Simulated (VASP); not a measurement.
# Quasiparticle energies of CuI (Marshite) in VASP, part 3 of 6

Wanted: how far GW moves the Kohn-Sham levels of CuI (Marshite). The cell is of the zinc-blende type, one of the forms listed for this formula. The start is a cell from a database of measured crystal structures.

VASP 6.6.1, plane waves and PAW; the level of theory is named at each step.

So far. Step 2 (Ground state): The cell has a gap of 0.964 eV on mesh and path and a pressure of -4.7 GPa, which holds the misfit of the given cell and coordinates with this functional, and any error of cutoff, mesh and data sets. Spin-orbit coupling is left out, which can shift or reorder these edges. Step 3 (Empty bands, functional LDA): WAVECAR now holds 308 bands for 18 electrons.

The database entry behind the starting cell differs from later determinations by our own check (about 0.15 % long (mineral sample)), so it need not match the best structure at ambient conditions.

**4. evGW0 (continued)**

Level of this step: evGW0 on LDA; plane waves and PAW (I_GW, Cu_GW) (VASP).

Parts of OUTCAR (step 4):

```text
The static configuration has the point symmetry T_d .

 Found     16 irreducible k-points:

   k-points           NKPTS =     16   k-points in BZ     NKDIM =    216   number of bands    NBANDS=    308

   NELECT =      18.0000    total number of electrons

 E-fermi :   4.1711

 QP shifts <psi_nk| G(iteration)W_0 |psi_nk>: iteration 1
 for sc-GW calculations column KS-energies equals QP-energies in previous step
 and V_xc(KS)=  KS-energies - (<T + V_ion + V_H > + <T+V_H+V_ion>^1  + <V_x>^1)
 k-point   1 :       0.0000    0.0000    0.0000
  band No.  KS-energies  QP-energies   sigma(KS)   V_xc(KS)     V^pw_x(r,r')   Z            occupation Imag(sigma)
    ...
      6       1.7734       1.1567     -20.0745     -19.0960     -28.3413       0.6303       2.0000       0.0184
      7       3.6890       3.0437     -17.9498     -17.0385     -22.6391       0.7080       2.0000      -0.0491
      8       3.6890       3.0437     -17.9498     -17.0385     -22.6391       0.7080       2.0000      -0.0491
      9       3.6890       3.0437     -17.9498     -17.0385     -22.6391       0.7080       2.0000      -0.0491
     10       4.6532       5.2124      -9.0834      -9.7934      -5.2018       0.7878       0.0000      -0.1871
     11       8.5638       8.9763      -9.1018      -9.6390      -4.8204       0.7679       0.0000      -0.1531
     12       8.5638       8.9763      -9.1018      -9.6390      -4.8204       0.7679       0.0000      -0.1531
     13       8.5638       8.9763      -9.1018      -9.6390      -4.8204       0.7679       0.0000      -0.1531
    ...

 k-point   2 :       0.1667    0.0000    0.0000
  band No.  KS-energies  QP-energies   sigma(KS)   V_xc(KS)     V^pw_x(r,r')   Z            occupation Imag(sigma)
    ...
      6       1.7644       1.1495     -20.0360     -19.0595     -28.2944       0.6298       2.0000       0.0195
      7       2.7737       2.1943     -18.4686     -17.6120     -24.4834       0.6763       2.0000      -0.0245
      8       3.4914       2.8391     -17.9198     -16.9928     -22.7924       0.7037       2.0000      -0.0440
      9       3.4914       2.8391     -17.9198     -16.9928     -22.7924       0.7037       2.0000      -0.0440
     10       5.6281       6.1331      -9.5979     -10.2448      -5.6982       0.7807       0.0000      -0.1873
     11       8.5071       8.9084      -9.1981      -9.7206      -4.9841       0.7681       0.0000      -0.1741
     12       8.9120       9.3336      -9.2393      -9.7918      -4.8805       0.7631       0.0000      -0.1623
     13       8.9120       9.3336      -9.2393      -9.7918      -4.8805       0.7631       0.0000      -0.1623
    ...

 k-point   3 :       0.3333    0.0000    0.0000
  band No.  KS-energies  QP-energies   sigma(KS)   V_xc(KS)     V^pw_x(r,r')   Z            occupation Imag(sigma)
    ...
      6       1.7747       1.1635     -20.0597     -19.0896     -28.3388       0.6300       2.0000       0.0206
      7       2.0718       1.4710     -19.7538     -18.8140     -27.5866       0.6394       2.0000       0.0171
      8       3.1377       2.4712     -17.9133     -16.9542     -23.1449       0.6949       2.0000      -0.0343
      9       3.1377       2.4712     -17.9133     -16.9542     -23.1449       0.6949       2.0000      -0.0343
     10       5.8251       6.3548      -9.3799     -10.0593      -5.3982       0.7796       0.0000      -0.1907
     11       9.1687       9.5857      -9.2892      -9.8366      -5.0160       0.7617       0.0000      -0.1687
     12       9.1687       9.5857      -9.2892      -9.8366      -5.0160       0.7617       0.0000      -0.1687
     13       9.9878      10.3730      -9.1735      -9.6828      -4.5081       0.7564       0.0000      -0.2387
    ...

 QP shifts <psi_nk| G(iteration)W_0 |psi_nk>: iteration 2
 k-point   1 :       0.0000    0.0000    0.0000
  band No. old QP-enery  QP-energies   sigma(KS)   T+V_ion+V_H  V^pw_x(r,r')   Z            occupation Imag(sigma)
    ...
      6       1.1567       0.9404     -20.0557      20.8694     -28.3413       0.6306       2.0000       0.0115
      7       3.0437       2.8892     -17.9014      20.7274     -22.6391       0.7098       2.0000      -0.0532
      8       3.0437       2.8892     -17.9014      20.7274     -22.6391       0.7098       2.0000      -0.0532
      9       3.0437       2.8892     -17.9014      20.7274     -22.6391       0.7098       2.0000      -0.0532
     10       5.2124       5.2759      -9.1540      14.4466      -5.2018       0.7921       0.0000      -0.1887
     11       8.9763       9.0443      -9.1382      18.2028      -4.8204       0.7691       0.0000      -0.1527
     12       8.9763       9.0443      -9.1382      18.2028      -4.8204       0.7691       0.0000      -0.1527
     13       8.9763       9.0443      -9.1382      18.2028      -4.8204       0.7691       0.0000      -0.1527
    ...

 QP shifts <psi_nk| G(iteration)W_0 |psi_nk>: iteration 3
 k-point   1 :       0.0000    0.0000    0.0000
  band No. old QP-enery  QP-energies   sigma(KS)   T+V_ion+V_H  V^pw_x(r,r')   Z            occupation Imag(sigma)
    ...
      6       0.9404       0.8658     -20.0474      20.8694     -28.3413       0.6307       2.0000       0.0095
      7       2.8892       2.8441     -17.9018      20.7274     -22.6391       0.7107       2.0000      -0.0551
      8       2.8892       2.8441     -17.9018      20.7274     -22.6391       0.7107       2.0000      -0.0551
      9       2.8892       2.8441     -17.9018      20.7274     -22.6391       0.7107       2.0000      -0.0551
     10       5.2759       5.2817      -9.1633      14.4466      -5.2018       0.7926       0.0000      -0.1892
     11       9.0443       9.0539      -9.1460      18.2028      -4.8204       0.7691       0.0000      -0.1529
     12       9.0443       9.0539      -9.1460      18.2028      -4.8204       0.7691       0.0000      -0.1529
     13       9.0443       9.0539      -9.1460      18.2028      -4.8204       0.7691       0.0000      -0.1529
    ...

 QP shifts <psi_nk| G(iteration)W_0 |psi_nk>: iteration 4
 k-point   1 :       0.0000    0.0000    0.0000
  band No. old QP-enery  QP-energies   sigma(KS)   T+V_ion+V_H  V^pw_x(r,r')   Z            occupation Imag(sigma)
    ...
      6       0.8658       0.8406     -20.0436      20.8694     -28.3413       0.6307       2.0000       0.0089
      7       2.8441       2.8299     -17.9033      20.7274     -22.6391       0.7110       2.0000      -0.0558
      8       2.8441       2.8299     -17.9033      20.7274     -22.6391       0.7110       2.0000      -0.0558
      9       2.8441       2.8299     -17.9033      20.7274     -22.6391       0.7110       2.0000      -0.0558
     10       5.2817       5.2814      -9.1652      14.4466      -5.2018       0.7926       0.0000      -0.1893
     11       9.0539       9.0547      -9.1479      18.2028      -4.8204       0.7691       0.0000      -0.1530
     12       9.0539       9.0547      -9.1479      18.2028      -4.8204       0.7691       0.0000      -0.1530
     13       9.0539       9.0547      -9.1479      18.2028      -4.8204       0.7691       0.0000      -0.1530
    ...

[... 7 parts as in an earlier step ...]

[... 26 further parts left out ...]
```

This step gave:

| Item | Value |
| --- | --- |
| quasiparticle gap on the mesh | 2.451 eV |
| smallest direct quasiparticle gap on the mesh | 2.451 eV |
| gap of the starting orbitals on the mesh | 0.9642 eV |

QP gap by iteration, by row:

```
iteration  gap (eV)  direct gap (eV)
        1     2.169            2.169
        2     2.387            2.387
        3     2.438            2.438
        4     2.451            2.451
```

GW takes the gap from 0.964 to 2.451 eV. The last pass still moved it by +14 meV. Spin-orbit coupling is left out. The value holds for 308 bands, ENCUTGW = 180 eV and this mesh, and isn't shown to be converged in them.

Wall times in the study that this comes from, which may hold more runs than are used here (VASP, CuI, 2 atoms, k-mesh 6×6×6, cutoff 440 eV), all on 4 MPI ranks of Intel Xeon 6975P-C (Granite Rapids), shared host:

| run | level | bands | screening cutoff | wall time |
| --- | --- | --- | --- | --- |
| SCF and bands | LDA | – | – | 9.8 s |
| empty bands | LDA | – | – | 13 s |
| ALGO = EVGW0 | LDA | 308 | 180 eV | 33 min |
| ALGO = EVGW | LDA | 308 | 180 eV | 32 min |
| SCF | LDA | – | – | 3 s |
| SCF | HSE06 | – | – | 5.5 min |
| empty bands | HSE06 | – | – | 33 min |
| G0W0 | HSE06 | 308 | 180 eV | 9.1 min |

Each time is that of one step. Some steps read the files of earlier runs, which need not all be listed here.

**Correction: the frequency grid was too coarse**

VASP gave no warning about it, but the frequency grid of the run of evGW0 on LDA for CuI with 308 bands and a gap of 2.451 eV is coarse. NOMEGA = 48 has to cover frequencies up to 200 eV, and near 10 eV its points are 0.47 eV apart. Unless CSHIFT is set, fewer frequencies also mean a wider broadening of the response, and a wide broadening shifts the quasiparticle levels.

The rerun takes more frequencies, sets the end of the grid's dense part (OMEGAMAX), and fixes CSHIFT so that grid and broadening can be tested one at a time. After a fresh ground state and empty bands, the GW step runs with these changes:

```diff
-NOMEGA = 48
+NOMEGA = 384
+MAXMEM = 1400
+OMEGAMAX = 30
+CSHIFT = 0.2
```

MAXMEM only caps each rank's memory. Started by `mpirun -np 14 vasp_std`, it gives these band edges in OUTCAR:

```text
 k-point   1 :       0.0000    0.0000    0.0000
  band No. old QP-enery  QP-energies   sigma(KS)   T+V_ion+V_H  V^pw_x(r,r')   Z            occupation Imag(sigma)
    ...
      9       2.8802       2.8666     -17.8664      20.7274     -22.6391       0.7083       2.0000       0.0286
     10       5.2723       5.2727      -9.1738      14.4466      -5.2018       0.7835       0.0000      -0.0629
```

The series that tests it:

| run | NOMEGA | OMEGAMAX (eV) | CSHIFT (eV) | spacing near 10 eV (eV) | gap (eV) | wall time |
| --- | --- | --- | --- | --- | --- | --- |
| first run | 48 | default | default | 0.47 | 2.451 | 33 min |
| the same again | 48 | default | default | 0.47 | 2.452 | 16 min |
| test | 192 | 30 | 0.4 | 0.30 | 2.448 | 30 min |
| test | 192 | 30 | 0.2 | 0.30 | 2.405 | 23 min |
| rerun | 384 | 30 | 0.2 | 0.15 | 2.406 | 42 min |
| test | 384 | 30 | 0.1 | 0.15 | 2.389 | 39 min |

Doubling the grid from 192 to 384 points moves the gap by 1 meV. Halving the broadening from 0.4 to 0.2 eV moves it by 43 meV, and halving it again by 17 meV. So the frequency integration is now good to about 0.04 eV. The first run was on 4 MPI ranks of Intel Xeon 6975P-C (Granite Rapids), shared host. The new runs used another build of VASP 6.6.1, on 14 MPI ranks of AMD EPYC (Zen 4) in a virtual machine, shared host.

The quasiparticle gap on this mesh is 2.41 eV, not 2.45 eV: the first grid put it 0.05 eV (2 %) too high. The GW correction to the starting gap is +1.44 eV in place of +1.49 eV. Any other number above that rests on the quasiparticle levels is still that of the coarse grid. Convergence in the bands, the response cutoff and the k mesh is a separate matter, which this test doesn't settle.

(Part 3 of 6 ends here.)

[Lines on the potential files, build, host, timing and source positions are cut from VASP's logs without a mark.]

[Logs are printed without paths, hosts, clocks, repeated set-up lines and the standing remarks that a program may print on its own settings, such as how far it seeks lower states.]

[Hosts, paths, dates, database ids (printed as entryN), source tags and the programs' standing remarks are cut or masked in the printed files.]

[Pressures printed for these runs are not shown converged in the cutoff: they can be off by several GPa and have the wrong sign.]
